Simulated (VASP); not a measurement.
# TePb (Fm-3m) in VASP: G0W0 quasiparticle levels with LDA

Aim: the G0W0 quasiparticle levels of TePb with LDA.

Program: VASP 6.6.1. These are calculated values, not measurements. Logs are shortened: lines on timing, memory, paths and dates and some standing lists are left out, and cuts for length are marked.

**1. The cell of the first run**

Symmetry: Fm-3m, No. 225, cubic system. The conventional cell has a = 6.536 Å, b = 6.536 Å, c = 6.536 Å, α = 90.00°, β = 90.00°, γ = 90.00°. Pb (site symmetry m-3m) has 6 Te at 3.27 Å within 4.3 Å. Te (site symmetry m-3m) has 6 Pb at 3.27 Å within 4.3 Å.

**2. G0W0 quasiparticle levels, LDA**

File POSCAR:

```
TePb
1.0
    0.0000000000      3.2678368520      3.2678368520
    3.2678368520      0.0000000000      3.2678368520
    3.2678368520      3.2678368520      0.0000000000
Pb Te
1 1
Direct
    0.0000000000      0.0000000000      0.0000000000
    0.5000000000      0.5000000000      0.5000000000
```

File INCAR.step1:

```
SYSTEM = TePb
PREC = Accurate
ENCUT = 500
EDIFF = 1E-8
ISMEAR = 0
SIGMA = 0.01
LREAL = .FALSE.
LASPH = .TRUE.
NELM = 100
ALGO = Normal
LWAVE = .TRUE.
LCHARG = .FALSE.
GGA = CA
```

File INCAR.step2:

```
SYSTEM = TePb
PREC = Accurate
ENCUT = 500
EDIFF = 1E-8
ISMEAR = 0
SIGMA = 0.01
LREAL = .FALSE.
LASPH = .TRUE.
NELM = 1
ALGO = Exact
LWAVE = .TRUE.
LCHARG = .FALSE.
GGA = CA
NBANDS = 41
LOPTICS = .TRUE.
ISTART = 1
```

File INCAR.step3:

```
SYSTEM = TePb
PREC = Accurate
ENCUT = 500
EDIFF = 1E-8
ISMEAR = 0
SIGMA = 0.01
LREAL = .FALSE.
LASPH = .TRUE.
ALGO = EVGW0
LWAVE = .FALSE.
LCHARG = .FALSE.
GGA = CA
NELMGW = 1
NBANDS = 41
ENCUTGW = 60
NOMEGA = 48
PRECFOCK = Fast
ISTART = 1
NBANDSGW = 19
```

File KPOINTS:

```
regular mesh
0
G
  4 4 4
  0 0 0
```

Potentials or basis: VASP PAW LDA potentials, release 64 (Pb_d_GW, Te_GW).

Run with:

```bash
> cat potpaw_LDA.64/Pb_d_GW/POTCAR potpaw_LDA.64/Te_GW/POTCAR > POTCAR
> cp INCAR.step1 INCAR
> mpirun -np 1 vasp_std > vasp.out
> cp INCAR.step2 INCAR
> mpirun -np 1 vasp_std > vasp.out
> cp INCAR.step3 INCAR
> mpirun -np 1 vasp_std > vasp.out
```

OUTCAR:

```text
SYSTEM = TePb
   PREC = Accurate
   ENCUT = 500
   EDIFF = 1E-8
   ISMEAR = 0
   LREAL = .FALSE.
   LASPH = .TRUE.
   GGA = CA
   NELMGW = 1
   ENCUTGW = 60
   PRECFOCK = Fast
   ISTART = 1

 ion  position               nearest neighbor table
   1  0.000  0.000  0.000-   2 3.27   2 3.27   2 3.27   2 3.27   2 3.27   2 3.27
   2  0.500  0.500  0.500-   1 3.27   1 3.27   1 3.27   1 3.27   1 3.27   1 3.27

  LATTYP: Found a face centered cubic cell.
 ALAT       =     6.5356737040

  Lattice vectors:

 A1 = (   0.0000000000,   3.2678368520,   3.2678368520)
 A2 = (   3.2678368520,   0.0000000000,   3.2678368520)
 A3 = (   3.2678368520,   3.2678368520,   0.0000000000)

Analysis of symmetry for initial positions (statically):
=====================================================================
 Subroutine PRICEL returns:
 Original cell was already a primitive cell.

 Routine SETGRP: Setting up the symmetry group for a
 face centered cubic supercell.

 Subroutine GETGRP returns: Found 48 space group operations
 (whereof 48 operations were pure point group operations)
 out of a pool of 48 trial point group operations.

The static configuration has the point symmetry O_h .

Analysis of symmetry for dynamics (positions and initial velocities):
=====================================================================
 Subroutine PRICEL returns:
 Original cell was already a primitive cell.

 Routine SETGRP: Setting up the symmetry group for a
 face centered cubic supercell.

 Subroutine GETGRP returns: Found 48 space group operations
 (whereof 48 operations were pure point group operations)
 out of a pool of 48 trial point group operations.

The dynamic configuration has the point symmetry O_h .

 Subroutine INISYM returns: Found 48 space group operations
 (whereof 48 operations are pure point group operations),
 and found     1 'primitive' translations

----------------------------------------------------------------------------------------

                                     Primitive cell

  volume of cell :      69.7929

  direct lattice vectors                    reciprocal lattice vectors
     0.000000000  3.267836852  3.267836852    -0.153006415  0.153006415  0.153006415
     3.267836852  0.000000000  3.267836852     0.153006415 -0.153006415  0.153006415
     3.267836852  3.267836852  0.000000000     0.153006415  0.153006415 -0.153006415

  length of vectors
     4.621419196  4.621419196  4.621419196     0.265014884  0.265014884  0.265014884

  position of ions in fractional coordinates (direct lattice)
     0.000000000  0.000000000  0.000000000
     0.500000000  0.500000000  0.500000000

  ion indices of the primitive-cell ions
   primitive index   ion index
                 1           1
                 2           2

----------------------------------------------------------------------------------------

 KPOINTS: regular mesh

Automatic generation of k-mesh.
 Grid dimensions read from file:
 generate k-points for:    4    4    4

 Generating k-lattice:

  Cartesian coordinates                     Fractional coordinates (reciprocal lattice)
    -0.038251604  0.038251604  0.038251604     0.250000000  0.000000000  0.000000000
     0.038251604 -0.038251604  0.038251604     0.000000000  0.250000000  0.000000000
     0.038251604  0.038251604 -0.038251604     0.000000000  0.000000000  0.250000000

  Length of vectors
     0.066253721  0.066253721  0.066253721

  Shift w.r.t. Gamma in fractional coordinates (k-lattice)
     0.000000000  0.000000000  0.000000000

 Subroutine IBZKPT returns following result:
 ===========================================

 Found      8 irreducible k-points:

 Following reciprocal coordinates:
            Coordinates               Weight
  0.000000  0.000000  0.000000      1.000000
  0.250000  0.000000  0.000000      8.000000
  0.500000  0.000000  0.000000      4.000000
  0.250000  0.250000  0.000000      6.000000
  0.500000  0.250000  0.000000     24.000000
 -0.250000  0.250000  0.000000     12.000000
  0.500000  0.500000  0.000000      3.000000
 -0.250000  0.500000  0.250000      6.000000
   k-points           NKPTS =      8   k-points in BZ     NKDIM =     64   number of bands    NBANDS=     41
   number of dos      NEDOS =    301   number of ions     NIONS =      2
   total plane-waves  NPLWV =  46656
   dimension x,y,z NGX =    36 NGY =   36 NGZ =   36
   dimension x,y,z NGXF=    72 NGYF=   72 NGZF=   72
   ions per type =               1   1
   NGX,Y,Z   is equivalent  to a cutoff of  12.95, 12.95, 12.95 a.u.
   NGXF,Y,Z  is equivalent  to a cutoff of  25.90, 25.90, 25.90 a.u.
 SYSTEM =  TePb
   PREC   = accura    normal or accurate (medium, high low for compatibility)
   ISTART =      1    job   : 0-new  1-cont  2-samecut
   ICHARG =      0    charge: 1-file 2-atom 10-const
   ISPIN  =      1    spin polarized calculation?
   LNONCOLLINEAR =      F non collinear calculations
   LSORBIT =      F    spin-orbit coupling
   LASPH  =      T    aspherical Exc in radial PAW
   ENCUT  =  500.0 eV  36.75 Ry    6.06 a.u.   8.43  8.43  8.43*2*pi/ulx,y,z
   NELM   =     60;   NELMIN=  2; NELMDL=  0     # of ELM steps
   EDIFF  = 0.1E-07   stopping-criterion for ELM
   LREAL  =      F    real-space projection
   EDIFFG = 0.1E-06   stopping-criterion for IOM
   NSW    =      0    number of steps for IOM
   IBRION =     -1    ionic relax: 0-MD 1-quasi-New 2-CG
   NFREE  =      0    steps in history (QN), initial steepest desc. (CG)
   ISIF   =      0    stress and relaxation
   ISYM   =      3    0-nonsym 1-usesym 2-fastsym
   POTIM  = 0.5000    time-step for ionic-motion
   TEBEG  =    0.0;   TEEND  =   0.0 temperature during run
   PSTRESS=    0.0 pullay stress
   NELECT =      22.0000    total number of electrons
   NUPDOWN=      -1.0000    fix difference up-down
   EMIN   =  10.00;   EMAX   =-10.00  energy-range for DOS
   EFERMI =   0.00;   METHOD = LEGACY
   ISMEAR =     0;   SIGMA  =   0.01  broadening in eV -4-tet -1-fermi 0-gaus
   EFERMI_NEDOS =   21; number of points for ismear=-14 and -15
   IALGO  =     38    algorithm
   IMIX   =      4    mixing-type and parameters
     AMIX     =   0.40;   BMIX     =  1.00
     AMIX_MAG =   1.60;   BMIX_MAG =  1.00
  volume/ion in A,a.u.               =      34.90       235.49
  Fermi-wavevector in a.u.,A,eV,Ry     =   1.114154  2.105446 16.889455  1.241340
  Thomas-Fermi vector in A             =   2.250746
   LORBIT       =      0    0 simple, 1 ext, 2 COOP (PROOUT), +10 PAW based schemes
   GGA     = CA    functional components
   LHFCALC =     T    Hartree Fock is set to
   PRECFOCK=fast      Normal, Fast or Accurate (Low or Medium for compatibility)
   ENCUT4O =  -1.0   cutoff for four orbital integrals eV
   NKREDX  =     1    reduce k-point grid by
   NKREDY  =     1    reduce k-point grid by
   NKREDZ  =     1    reduce k-point grid by
   AEXX    =    1.0000 exact exchange contribution
   HFSCREEN=    0.0000 screening length (either q_TF or 0.3 A-1)
   HFSCREENC=   0.0000 screening length for correlation (either q_TF or 0.3 A-1)
   ENCUTFOCK=  -1.0 apply spherical cutoff to Coloumb kernel
   IVDW    =     0    specifies the selected vdW correction
   LEPSILON=     F    determine dielectric tensor
   LRPA    =     F    only Hartree local field effects (RPA)
   LRPAFORCE           =     F    calculate RPA forces
   ENCUTGW             =  60.0    cutoff for response function in eV
   ENCUTGWSOFT         =  48.0    soft cutoff for Coulomb kernel in GW response function in eV
   ENCUTLF             =  -1.0    cutoff for local field effects
   NELMGW              =     1    number of iterations in solving QP/BSE equation
   NELMHF              =     1    number of iterations in the inner HF iteration
   NKREDLFX            =     1    NKREDLFY  =   1   NKREDLFZ  =   1
 non-spin polarized calculation
 Gauss-broadening in eV      SIGMA  =   0.01
  energy-cutoff  :      500.00
  volume of cell :       69.79
 maximum number of plane-waves:      1807
 NGX is ok and might be reduce to    36
  NGX = 18; NGY = 18; NGZ = 18
   NGX = 17   NGY = 17   NGZ = 17
 maximum number of plane-waves:        80
 NGX is ok and might be reduce to    14

 QP shifts <psi_nk| G(iteration)W_0 |psi_nk>: iteration 1
 for sc-GW calculations column KS-energies equals QP-energies in previous step
 and V_xc(KS)=  KS-energies - (<T + V_ion + V_H > + <T+V_H+V_ion>^1  + <V_x>^1)

 k-point   1 :       0.0000    0.0000    0.0000
  band No.  KS-energies  QP-energies   sigma(KS)   V_xc(KS)     V^pw_x(r,r')   Z            occupation Imag(sigma)

      1    -135.2297    -163.4101     -29.9237       6.2336     -36.1150       0.7794       2.0000       1.2933
      2     -13.1287     -21.4252     -20.2621      -9.8618     -25.2704       0.7977       2.0000       1.2484
      3     -13.1287     -21.4252     -20.2621      -9.8618     -25.2704       0.7977       2.0000       1.2484
      4     -13.1171     -21.4408     -20.2415      -9.8283     -25.2020       0.7993       2.0000       1.2235
      5     -13.1171     -21.4408     -20.2415      -9.8283     -25.2020       0.7993       2.0000       1.2235
      6     -13.1171     -21.4408     -20.2415      -9.8283     -25.2020       0.7993       2.0000       1.2235
[... 11 lines left out ...]
     18      10.8324      11.9795      -6.8847      -8.2363      -3.4693       0.8486       0.0000      -0.8527
     19      10.8349      11.8690      -5.4945      -6.7237      -1.7537       0.8413       0.0000      -0.8921

 k-point   2 :       0.2500    0.0000    0.0000
  band No.  KS-energies  QP-energies   sigma(KS)   V_xc(KS)     V^pw_x(r,r')   Z            occupation Imag(sigma)

      1    -135.2296    -163.4106     -29.9237       6.2344     -36.1149       0.7794       2.0000       1.2933
      2     -13.1346     -21.4407     -20.2548      -9.8602     -25.2630       0.7991       2.0000       1.2546
      3     -13.1346     -21.4407     -20.2548      -9.8602     -25.2630       0.7991       2.0000       1.2546
      4     -13.1158     -21.4420     -20.2425      -9.8282     -25.2033       0.7995       2.0000       1.2243
      5     -13.1098     -21.4320     -20.2548      -9.8322     -25.2170       0.7985       2.0000       1.2228
      6     -13.1098     -21.4320     -20.2548      -9.8322     -25.2170       0.7985       2.0000       1.2228
[... 11 lines left out ...]
     18      13.5031      14.9572      -6.8567      -8.5490      -3.1680       0.8592       0.0000      -1.1460
     19      14.0886      15.5418      -7.6328      -9.3339      -3.8765       0.8543       0.0000      -1.1789

 k-point   3 :       0.5000    0.0000    0.0000
  band No.  KS-energies  QP-energies   sigma(KS)   V_xc(KS)     V^pw_x(r,r')   Z            occupation Imag(sigma)

      1    -135.2295    -163.3726     -29.9235       6.2349     -36.1147       0.7783       2.0000       1.2933
      2     -13.1414     -21.4528     -20.2465      -9.8590     -25.2561       0.8001       2.0000       1.2614
      3     -13.1414     -21.4528     -20.2465      -9.8590     -25.2561       0.8001       2.0000       1.2614
      4     -13.1147     -21.4402     -20.2415      -9.8280     -25.2034       0.7995       2.0000       1.2258
      5     -13.1018     -21.4203     -20.2686      -9.8357     -25.2313       0.7973       2.0000       1.2217
      6     -13.1018     -21.4203     -20.2686      -9.8357     -25.2313       0.7973       2.0000       1.2217
[... 11 lines left out ...]
     18      12.8140      14.2686      -7.0572      -8.7819      -3.3974       0.8434       0.0000      -0.9894
     19      13.8851      15.1144      -6.8122      -8.2596      -2.8956       0.8493       0.0000      -1.1671

 k-point   4 :       0.2500    0.2500    0.0000
  band No.  KS-energies  QP-energies   sigma(KS)   V_xc(KS)     V^pw_x(r,r')   Z            occupation Imag(sigma)
[... 64 lines left out ...]
     18      12.8418      14.1795      -7.1621      -8.7429      -3.5116       0.8462       0.0000      -0.9997
     19      14.2444      15.7537      -7.1216      -8.8960      -3.2963       0.8506       0.0000      -1.1642

 k-point   7 :       0.5000    0.5000    0.0000
  band No.  KS-energies  QP-energies   sigma(KS)   V_xc(KS)     V^pw_x(r,r')   Z            occupation Imag(sigma)

      1    -135.2295    -163.3751     -29.9232       6.2352     -36.1144       0.7784       2.0000       1.2933
      2     -13.1824     -21.4111     -20.1344      -9.8721     -25.1842       0.8018       2.0000       1.3038
      3     -13.1258     -21.4458     -20.2227      -9.8246     -25.1858       0.8001       2.0000       1.2270
      4     -13.1187     -21.4253     -20.2783      -9.8641     -25.2844       0.7976       2.0000       1.2474
      5     -13.0938     -21.4150     -20.2770      -9.8345     -25.2354       0.7969       2.0000       1.2188
      6     -13.0938     -21.4150     -20.2770      -9.8345     -25.2354       0.7969       2.0000       1.2188
[... 11 lines left out ...]
     18      14.3492      15.8524      -6.7584      -8.5162      -2.9921       0.8552       0.0000      -1.1523
     19      15.0069      16.6624      -6.2579      -8.2186      -2.2752       0.8443       0.0000      -1.1234

 k-point   8 :      -0.2500    0.5000    0.2500
  band No.  KS-energies  QP-energies   sigma(KS)   V_xc(KS)     V^pw_x(r,r')   Z            occupation Imag(sigma)

      1    -135.2295    -163.3957     -29.9233       6.2349     -36.1146       0.7790       2.0000       1.2933
      2     -13.1665     -21.4218     -20.1701      -9.8701     -25.2092       0.8015       2.0000       1.2893
      3     -13.1299     -21.4399     -20.2658      -9.8639     -25.2763       0.7989       2.0000       1.2572
      4     -13.1103     -21.4354     -20.2491      -9.8295     -25.2099       0.7990       2.0000       1.2228
      5     -13.1103     -21.4354     -20.2491      -9.8295     -25.2099       0.7990       2.0000       1.2228
      6     -13.0938     -21.4149     -20.2776      -9.8344     -25.2356       0.7968       2.0000       1.2188
[... 11 lines left out ...]
     18      14.5247      16.0505      -7.7302      -9.5176      -4.0596       0.8537       0.0000      -1.1185
     19      15.2980      16.9689      -6.8984      -8.8577      -3.0184       0.8528       0.0000      -1.2142
```

Run time: 4.1 min. Hardware: 1 thread of Intel Xeon 6975P-C, shared host; peak memory 0.91 GiB.

What came out:

```yaml
Band_gap_on_the_k_mesh_mean-field_level: 0.70 eV, direct
Quasiparticle_gap: 1.55 eV
Least_direct_quasiparticle_gap: 1.55 eV
```

Mean-field levels at points of the mesh, in eV from the valence-band top:
```tsv
k point	band 8	band 9	band 10	band 11	band 12	band 13	band 14	band 15
(0.00, 0.00, 0.00)	-5.76	-1.21	-1.21	-1.21	3.95	3.95	3.95	5.90
(0.50, 0.00, 0.00)	-8.46	-0.76	-0.76	0.00	0.70	1.29	1.29	8.26
(0.50, 0.50, 0.00)	-7.30	-4.25	-2.61	-2.61	3.41	5.27	5.27	6.41
```

Caveat: screening cutoff and mesh are small and nothing is extrapolated, so the quasiparticle values aren't converged; spin-orbit coupling is left out, which moves the levels of the heavy elements.

Checking the settings:

The output of the VASP run above holds a warning:

```
Automatic setting of frequency mesh for GW failed. Frequency mesh
properly not suitable for determining QP energies. Consider
increasing number of kpoints.
```

The frequency grid, with NOMEGA = 48 and OMEGAMAX left to VASP, is too coarse for a Kohn–Sham gap of 0.70 eV. The warning speaks of k-points, but it appears when OMEGAMAX/NOMEGA is more than about half the Kohn–Sham gap, and a denser frequency grid ends it on the same k mesh.

The run was repeated with these lines in the INCAR, all else as before:

```
NOMEGA = 96
OMEGAMAX = 30
```

The warning no longer appears. A third run, with NOMEGA = 192, tests whether that is enough.

|  | first run | second run | third run |
| --- | --- | --- | --- |
| quasiparticle gap (eV) | 1.55 | 0.92 | 0.90 |

The coarse grid made the gap 0.63 eV wider than the second run's. Refining further moves it by only 0.02 eV, so about 0.90 eV is the value to keep from these settings. The k mesh, the bands and the response cutoff are unchanged, so this says nothing about their convergence.

All runs used VASP 6.6.1, the later ones in a build with local bug fixes that don't change this comparison. The second took 216 s on one core of an Intel Xeon Platinum 8375C, on a shared host.
